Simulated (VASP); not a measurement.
# MgO2 (I4/mcm) in VASP: further runs, part 2 of 2

VASP 6.6.1. Earlier steps stand in the parts before.

### Step 4. Single point, PBE

This run uses another cell than the first one, of 8.94 Å³/atom, 1.036 times its volume.

Input file INCAR:

```
SYSTEM = MgO2
PREC = Accurate ; ENCUT = 600
EDIFF = 1E-6 ; ISMEAR = 0
SIGMA = 0.02 ; LREAL = .False.
LASPH = .True. ; NELM = 120
ALGO = Normal ; ISIF = 2
LWAVE = .False. ; LCHARG = .False.
GGA = PE ; NBANDS = 31
GGA_COMPAT = .False.
```

Input file KPOINTS:

```
Automatic mesh
0
Gamma
  8 8 8
  0 0 0
```

Input file POSCAR:

```
MgO2
1.0
   -2.2152601511      2.2152601511      2.7319666774
    2.2152601511     -2.2152601511      2.7319666774
    2.2152601511      2.2152601511     -2.7319666774
Mg O
2 4
Direct
    0.2500000000      0.2500000000      0.0000000000
    0.7500000000      0.7500000000      0.0000000000
    0.1196743125      0.6196743125      0.7393486249
    0.6196743125      0.8803256875      0.5000000000
    0.8803256875      0.3803256875      0.2606513751
    0.3803256875      0.1196743125      0.5000000000
```

Potentials or basis: VASP PAW PBE potentials, release 64 (Mg_sv, O).

The run is started by

```console
cat potpaw_PBE.64/Mg_sv/POTCAR potpaw_PBE.64/O/POTCAR > POTCAR
mpirun -np 1 vasp_std > vasp.out
```

OUTCAR:

```text
SYSTEM = MgO2
   PREC = Accurate
   ENCUT = 600
   EDIFF = 1E-6
   ISMEAR = 0
   LREAL = .False.
   LASPH = .True.
   NELM = 120
   ISIF = 2
   GGA = PE

 ion  position               nearest neighbor table
   1  0.250  0.250  0.000-
   2  0.750  0.750  0.000-
   3  0.120  0.620  0.739-   5 1.50
   4  0.620  0.880  0.500-   6 1.50
   5  0.880  0.380  0.261-   3 1.50
   6  0.380  0.120  0.500-   4 1.50

  LATTYP: Found a body centered tetragonal cell.
 ALAT       =     4.4305203022
 C/A-ratio  =     1.2332486891

  Lattice vectors:

 A1 = (  -2.2152601511,   2.2152601511,   2.7319666774)
 A2 = (   2.2152601511,  -2.2152601511,   2.7319666774)
 A3 = (   2.2152601511,   2.2152601511,  -2.7319666774)

Analysis of symmetry for initial positions (statically):
=====================================================================
 Subroutine PRICEL returns:
 Original cell was already a primitive cell.

[... 174 lines left out ...]
  ext. energy  EPLUGINS =         0.00000000
  ---------------------------------------------------
  free energy    TOTEN  =       -31.79497870 eV

  energy without entropy =      -31.79497870  energy(sigma->0) =      -31.79497870

 E-fermi :   4.8367     XC(G=0): -11.4017

 val. band max:        4.6138593939   @ k =   0.5000   0.5000   0.5000
 cond. band min:       7.3162727827   @ k =  -0.2500   0.2500   0.2500
 fundamental gap:      2.7024133888
 Fermi energy:         4.8366959135

 k-point     1 :       0.0000    0.0000    0.0000
  band No.  band energies     occupation
      1     -70.1328      2.00000
      2     -70.1219      2.00000
      3     -36.9572      2.00000
      4     -36.8888      2.00000
      5     -36.8888      2.00000
      6     -36.8802      2.00000
[... 805 lines left out ...]
     30      15.3776      0.00000
     31      19.3964      0.00000

 [... further k-points ...]
[... 5 lines left out ...]
  --------------------------------------------------------------------------------------
  -------------------------------------------------------------------------------------
  Total        0.0719909      0.0719909     -0.1329715      0.0000000     -0.0000000      0.0000000
  in kB        2.1508151      2.1508151     -3.9726856      0.0000000     -0.0000000      0.0000000
  external PRESSURE =       0.1096482 kB  Pullay stress =       0.0000000 kB

 VOLUME and BASIS-vectors are now :
 -----------------------------------------------------------------------------
  energy-cutoff  :      600.00
  volume of cell :       53.63
      direct lattice vectors                 reciprocal lattice vectors
    -2.215260151  2.215260151  2.731966677     0.000000000  0.225707125  0.183018338
     2.215260151 -2.215260151  2.731966677     0.225707125  0.000000000  0.183018338
     2.215260151  2.215260151 -2.731966677     0.225707125  0.225707125  0.000000000

 POSITION                                       TOTAL-FORCE (eV/Angst)
 -----------------------------------------------------------------------------------
      0.00000      0.00000      1.36598        -0.000000      0.000000     -0.000000
      0.00000      0.00000      4.09795        -0.000000      0.000000     -0.000000
      2.74548      0.53022      0.00000         0.091760      0.091760      0.000000
      1.68504      0.53022      2.73197        -0.091760      0.091760      0.000000
     -0.53022      1.68504      2.73197        -0.091760     -0.091760     -0.000000
      0.53022      1.68504      0.00000         0.091760     -0.091760     -0.000000
 -----------------------------------------------------------------------------------
    total drift:                                0.000000     -0.000000      0.000000

  FREE ENERGIE OF THE ION-ELECTRON SYSTEM (eV)
  ---------------------------------------------------
  free  energy   TOTEN  =       -31.7949787005 eV

  energy  without entropy=      -31.7949787005  energy(sigma->0) =      -31.79497870
```

stdout:

```text
POSCAR found type information on POSCAR MgO
 POSCAR found :  2 types and       6 ions
 scaLAPACK will be used
 LDA part: xc-table for (Slater+PW92), standard interpolation
 POSCAR, INCAR and KPOINTS ok, starting setup
 FFT: planning ... GRIDC
 FFT: planning ... GRID_SOFT
 FFT: planning ... GRID
 WAVECAR not read
 entering main loop
```

It took 62 s on 1 thread of Intel Xeon 6975P-C (Granite Rapids), shared host; peak memory 0.24 GiB.

What came out:

- Free energy: -31.7950 eV
- Pressure: 0.0 GPa
- Largest force: 0.130 eV/Å
- Band gap on the k mesh: 2.70 eV, indirect (least direct gap 3.57 eV)

Forces on the atoms (eV/Å):
```
Mg   0.000  0.000  0.000
Mg   0.000  0.000  0.000
O    0.092  0.092  0.000
O   -0.092  0.092  0.000
O   -0.092 -0.092  0.000
O    0.092 -0.092  0.000
```

Caveat: the cutoff is under 1.25 times the usual one of these potentials, so pressure, stress and relaxed cells hold a basis-set (Pulay) error.

### Step 5. Single point, PBE

This run uses another cell than the first one, of 6.41 Å³/atom, 0.742 times its volume.

Input file INCAR:

```
SYSTEM = MgO2
PREC = Accurate
ENCUT = 600
EDIFF = 1E-6
ISMEAR = 0
SIGMA = 0.1
LREAL = .FALSE.
LASPH = .TRUE.
NELM = 120
ALGO = Normal
ISIF = 2
LWAVE = .FALSE.
LCHARG = .FALSE.
GGA = PE
NBANDS = 23
GGA_COMPAT = .FALSE.
```

Input file KPOINTS:

```
Automatic mesh
0
G
  6 6 6
  0 0 0
```

Input file POSCAR:

```
MgO2
1.0
   -2.0093401352      2.0093401352      2.3807203008
    2.0093401352     -2.0093401352      2.3807203008
    2.0093401352      2.0093401352     -2.3807203008
Mg O
2 4
Direct
    0.2500000000      0.2500000000      0.0000000000
    0.7500000000      0.7500000000      0.0000000000
    0.1239132436      0.6239132436      0.7478264871
    0.6239132436      0.8760867564      0.5000000000
    0.8760867564      0.3760867564      0.2521735129
    0.3760867564      0.1239132436      0.5000000000
```

Potentials or basis: VASP PAW PBE potentials, release 64 (Mg, O).

The run is started by

```console
cat potpaw_PBE.64/Mg/POTCAR potpaw_PBE.64/O/POTCAR > POTCAR
mpirun -np 1 vasp_std > vasp.out
```

Run time: 59 s. Hardware: 1 thread of AMD EPYC 7R13, shared host; peak memory 0.15 GiB.

The run converged. Its results:

| Item | Value |
| --- | --- |
| Free energy | -28.5084 eV |
| Pressure | 93.3 GPa |
| Largest force | 0.231 eV/Å |
| Band gap on the k mesh | 3.78 eV, indirect (least direct gap 4.70 eV) |

Forces on the atoms (eV/Å):
```
Mg   0.000  0.000  0.000
Mg   0.000  0.000  0.000
O    0.163  0.163  0.000
O   -0.163  0.163  0.000
O   -0.163 -0.163  0.000
O    0.163 -0.163  0.000
```

Stress tensor (GPa, compression positive):
```
93.67  0.00  0.00
 0.00 93.67  0.00
 0.00  0.00 92.67
```

Levels at points of the mesh, in eV from the valence-band top:
| k point | band 12 | band 13 | band 14 | band 15 | band 16 | band 17 |
| --- | --- | --- | --- | --- | --- | --- |
| (0.00, 0.00, 0.00) | -3.81 | -3.81 | -0.51 | 5.17 | 5.17 | 8.13 |
| (0.50, 0.00, 0.00) | -2.80 | -2.34 | -2.34 | 3.87 | 3.87 | 10.93 |
| (0.50, 0.50, 0.00) | -2.80 | -2.52 | -1.60 | 4.51 | 4.92 | 10.49 |
| (0.50, 0.50, 0.50) | -1.64 | -1.64 | 0.00 | 4.94 | 4.94 | 12.14 |

A k mesh can miss the band edges. A hybrid or GW would open this gap; PBE tends to underestimate it.

### Step 6. Single point, PBE

This run uses another cell than the first one, of 6.41 Å³/atom, 0.742 times its volume.

Input file INCAR:

```
PREC = Accurate ; ENCUT = 600
EDIFF = 1E-6 ; ISMEAR = 0
SIGMA = 0.1 ; LREAL = False
LASPH = True ; NELM = 120
ALGO = Normal ; ISIF = 2
LWAVE = False ; LCHARG = False
GGA = PE ; NBANDS = 23
GGA_COMPAT = False
```

Input file KPOINTS:

```
regular mesh
0
Gamma
  8 8 8
```

POSCAR, as its differences from that of step 5:

```diff
@@ -10,5 +10,5 @@
     0.7500000000      0.7500000000      0.0000000000
-    0.1239132436      0.6239132436      0.7478264871
+    0.1239132436      0.6239132436      0.7478264872
     0.6239132436      0.8760867564      0.5000000000
-    0.8760867564      0.3760867564      0.2521735129
+    0.8760867564      0.3760867564      0.2521735128
     0.3760867564      0.1239132436      0.5000000000
```

Potentials or basis: VASP PAW PBE potentials, release 64 (Mg, O).

The run is started by

```console
cat potpaw_PBE.64/Mg/POTCAR potpaw_PBE.64/O/POTCAR > POTCAR
mpirun -np 1 vasp_std > vasp.out
```

OUTCAR:

```text
PREC = Accurate
   ENCUT = 600
   EDIFF = 1E-6
   ISMEAR = 0
   LREAL = False
   LASPH = True
   NELM = 120
   ISIF = 2
   GGA = PE

 ion  position               nearest neighbor table
   1  0.250  0.250  0.000-   4 1.99   3 1.99   5 1.99   6 1.99   6 1.99   4 1.99   3 1.99   5 1.99
                             2 2.38   2 2.38   2 2.84   2 2.84   2 2.84   2 2.84
   2  0.750  0.750  0.000-   6 1.99   3 1.99   4 1.99   5 1.99   4 1.99   6 1.99   5 1.99   3 1.99
                             1 2.38   1 2.38   1 2.84   1 2.84   1 2.84   1 2.84
   3  0.124  0.624  0.748-   5 1.41   2 1.99   1 1.99   1 1.99   2 1.99
   4  0.624  0.876  0.500-   6 1.41   2 1.99   1 1.99   2 1.99   1 1.99
   5  0.876  0.376  0.252-   3 1.41   2 1.99   1 1.99   2 1.99   1 1.99
   6  0.376  0.124  0.500-   4 1.41   1 1.99   2 1.99   1 1.99   2 1.99

  LATTYP: Found a body centered tetragonal cell.
 ALAT       =     4.0186802704
 C/A-ratio  =     1.1848269285

  Lattice vectors:

 A1 = (  -2.0093401352,   2.0093401352,   2.3807203008)
 A2 = (   2.0093401352,  -2.0093401352,   2.3807203008)
 A3 = (   2.0093401352,   2.0093401352,  -2.3807203008)

Analysis of symmetry for initial positions (statically):
=====================================================================
 Subroutine PRICEL returns:
 Original cell was already a primitive cell.

 Routine SETGRP: Setting up the symmetry group for a
 body centered tetragonal supercell.

 Subroutine GETGRP returns: Found 16 space group operations
 (whereof  8 operations were pure point group operations)
 out of a pool of 16 trial point group operations.

The static configuration has the point symmetry C_4h.
 The point group associated with its full space group is D_4h.

Analysis of symmetry for dynamics (positions and initial velocities):
=====================================================================
 Subroutine PRICEL returns:
 Original cell was already a primitive cell.

 Routine SETGRP: Setting up the symmetry group for a
 body centered tetragonal supercell.

 Subroutine GETGRP returns: Found 16 space group operations
 (whereof  8 operations were pure point group operations)
[... 131 lines left out ...]
     AMIX_MAG =   1.60;   BMIX_MAG =  1.00
  volume/ion in A,a.u.               =       6.41        43.24
  Fermi-wavevector in a.u.,A,eV,Ry     =   1.472886  2.783351 29.516379  2.169393
  Thomas-Fermi vector in A             =   2.587846
   LORBIT       =      0    0 simple, 1 ext, 2 COOP (PROOUT), +10 PAW based schemes
   GGA     = PE    functional components
   LHFCALC =     F    Hartree Fock is set to
   AEXX    =    0.0000 exact exchange contribution
   IVDW    =     0    specifies the selected vdW correction
   LEPSILON=     F    determine dielectric tensor
   LRPA    =     F    only Hartree local field effects (RPA)
 non-spin polarized calculation
 Gauss-broadening in eV      SIGMA  =   0.10
  energy-cutoff  :      600.00
  volume of cell :       38.45
 maximum number of plane-waves:      1304
 NGX is ok and might be reduce to    30
   NGX = 15   NGY = 15   NGZ = 15

 number of electron      27.9999997 magnetization

 Free energy of the ion-electron system (eV)
  ---------------------------------------------------
  ext. energy  EPLUGINS =         0.00000000
  ---------------------------------------------------
  free energy    TOTEN  =       -28.50840292 eV

  energy without entropy =      -28.50840292  energy(sigma->0) =      -28.50840292

 E-fermi :   8.9633     XC(G=0): -12.9869

 val. band max:        8.4597169837   @ k =   0.5000   0.5000   0.5000
 cond. band min:      12.2097121568   @ k =  -0.2500   0.2500   0.0000
 fundamental gap:      3.7499951731
 Fermi energy:         8.9632927116

 k-point     1 :       0.0000    0.0000    0.0000
  band No.  band energies     occupation
      1     -17.1070      2.00000
      2     -13.9746      2.00000
      3      -8.0936      2.00000
      4      -8.0936      2.00000
      5      -0.4143      2.00000
      6      -0.2561      2.00000
[... 613 lines left out ...]
     22      21.7348      0.00000
     23      26.5142      0.00000

 [... further k-points ...]
[... 5 lines left out ...]
  --------------------------------------------------------------------------------------
  -------------------------------------------------------------------------------------
  Total       22.4792819     22.4792819     22.2383181      0.0000000      0.0000000      0.0000000
  in kB      936.7371210    936.7371210    926.6958893      0.0000000      0.0000000      0.0000000
  external PRESSURE =     933.3900437 kB  Pullay stress =       0.0000000 kB

 VOLUME and BASIS-vectors are now :
 -----------------------------------------------------------------------------
  energy-cutoff  :      600.00
  volume of cell :       38.45
      direct lattice vectors                 reciprocal lattice vectors
    -2.009340135  2.009340135  2.380720301     0.000000000  0.248837910  0.210020471
     2.009340135 -2.009340135  2.380720301     0.248837910  0.000000000  0.210020471
     2.009340135  2.009340135 -2.380720301     0.248837910  0.248837910  0.000000000

 POSITION                                       TOTAL-FORCE (eV/Angst)
 -----------------------------------------------------------------------------------
      0.00000      0.00000      1.19036         0.000000     -0.000000     -0.000000
      0.00000      0.00000      3.57108         0.000000     -0.000000     -0.000000
      2.50731      0.49797     -0.00000         0.163238      0.163238      0.000000
      1.51137      0.49797      2.38072        -0.163238      0.163238     -0.000000
     -0.49797      1.51137      2.38072        -0.163238     -0.163238     -0.000000
      0.49797      1.51137      0.00000         0.163238     -0.163238     -0.000000
 -----------------------------------------------------------------------------------
    total drift:                                0.000000     -0.000000      0.000000

  FREE ENERGIE OF THE ION-ELECTRON SYSTEM (eV)
  ---------------------------------------------------
  free  energy   TOTEN  =       -28.5084029232 eV

  energy  without entropy=      -28.5084029232  energy(sigma->0) =      -28.50840292
```

stdout:

```text
POSCAR found type information on POSCAR MgO
 POSCAR found :  2 types and       6 ions
 scaLAPACK will be used
 LDA part: xc-table for (Slater+PW92), standard interpolation
 POSCAR, INCAR and KPOINTS ok, starting setup
 FFT: planning ... GRIDC
 FFT: planning ... GRID_SOFT
 FFT: planning ... GRID
 WAVECAR not read
 entering main loop
```

Run time: 1.8 min. Hardware: 1 thread of AMD EPYC 7R13, shared host; peak memory 0.17 GiB.

What came out:

```
Free energy            : -28.5084 eV
Pressure               : 93.3 GPa
Largest force          : 0.231 eV/Å
Band gap on the k mesh : 3.75 eV, indirect (least direct gap 4.73 eV)
```

Forces on the atoms (eV/Å):
```
Mg   0.000  0.000  0.000
Mg   0.000  0.000  0.000
O    0.163  0.163  0.000
O   -0.163  0.163  0.000
O   -0.163 -0.163  0.000
O    0.163 -0.163  0.000
```

Levels at points of the mesh, in eV from the valence-band top:
```tsv
k point	band 11	band 12	band 13	band 14	band 15	band 16	band 17	band 18
(0.00, 0.00, 0.00)	-4.72	-3.81	-3.81	-0.51	5.17	5.17	8.13	11.47
(0.50, 0.00, 0.00)	-2.80	-2.80	-2.34	-2.34	3.87	3.87	10.93	10.93
(0.50, 0.50, 0.00)	-4.37	-2.80	-2.52	-1.60	4.51	4.92	10.49	10.57
(0.50, 0.50, 0.50)	-4.12	-1.64	-1.64	0.00	4.94	4.94	12.14	12.84
```

### Step 7. The runs side by side

| potentials or basis | cell | k mesh | cutoff (eV) | smearing | second run | gap on the mesh (eV) | pressure (GPa) | largest force (eV/Å) |
| --- | --- | --- | --- | --- | --- | --- | --- | --- |
| VASP PAW PBE potentials, release 64 (Mg, O) | a = 4.087 Å, angles 113.7, 113.7, 101.4°, 6 atoms | 6 × 6 × 6 | 520 | gaussian 0.1 eV | - | 3.25 | 5.1 | 1.16 |
| VASP PAW PBE potentials, release 64 (Mg, O) | a = 4.024 Å, angles 115.3, 115.3, 98.4°, 6 atoms | 8 × 8 × 8 | 520 | gaussian 0.02 eV | - | 2.95 | 15.7 | 0.19 |
| VASP PAW PBE potentials, release 64 (Mg_sv, O) | a = 4.157 Å, angles 115.6, 115.6, 97.8°, 6 atoms | 8 × 8 × 8 | 600 | gaussian 0.02 eV | valence_matched | 2.70 | 0.0 | 0.13 |
| VASP PAW PBE potentials, release 64 (Mg, O) | a = 3.707 Å, angles 114.4, 114.4, 100.1°, 6 atoms | 6 × 6 × 6 | 600 | gaussian 0.1 eV | - | 3.78 | 93.3 | 0.23 |
| VASP PAW PBE potentials, release 64 (Mg, O) | a = 3.707 Å, angles 114.4, 114.4, 100.1°, 6 atoms | 8 × 8 × 8 | 600 | gaussian 0.1 eV | - | 3.75 | 93.3 | 0.23 |

Alike in all rows: task single point; level PBE; no spin polarisation.

Caveats: forces of over 1 eV/Å act on the atoms, so gaps and moduli don't describe the material at rest (some runs); the cutoff is under 1.25 times the usual one of these potentials, so pressure, stress and relaxed cells hold a basis-set (Pulay) error (some runs).

Absolute energies hang on the potentials; compare differences alone.

Refining the calculation:

A setting needs another look in one of the VASP runs behind these results (MgO2, PBE, 8×8×8 mesh, Mg_sv). ENCUT = 600 eV leaves little margin over the default cutoff (ENMAX) of the Mg_sv potential. An incomplete basis shows most in the stress, where it acts as a false pressure (Pulay stress), and so also in a relaxed cell. The usual choice for stresses is about 1.3 times the largest ENMAX.

So the calculation was run again with this line in the INCAR, and nothing else changed:

```
ENCUT = 650
```

|  | first run | second run |
| --- | --- | --- |
| pressure (GPa) | 0.01 | -0.28 |
| gap on the k mesh (eV) | 2.70 | 2.70 |
| largest force on an atom (eV/Å) | 0.130 | 0.121 |

With the change the pressure falls by 0.29 GPa. As far as this setting goes, the second run's values are the better ones. The other settings and the input cell are as before, and weren't tested.

Both runs used VASP 6.6.1, the later one in a build with local bug fixes that don't change this comparison. The second took 106 s on one core of an Intel Xeon Platinum 8375C, on a shared host.
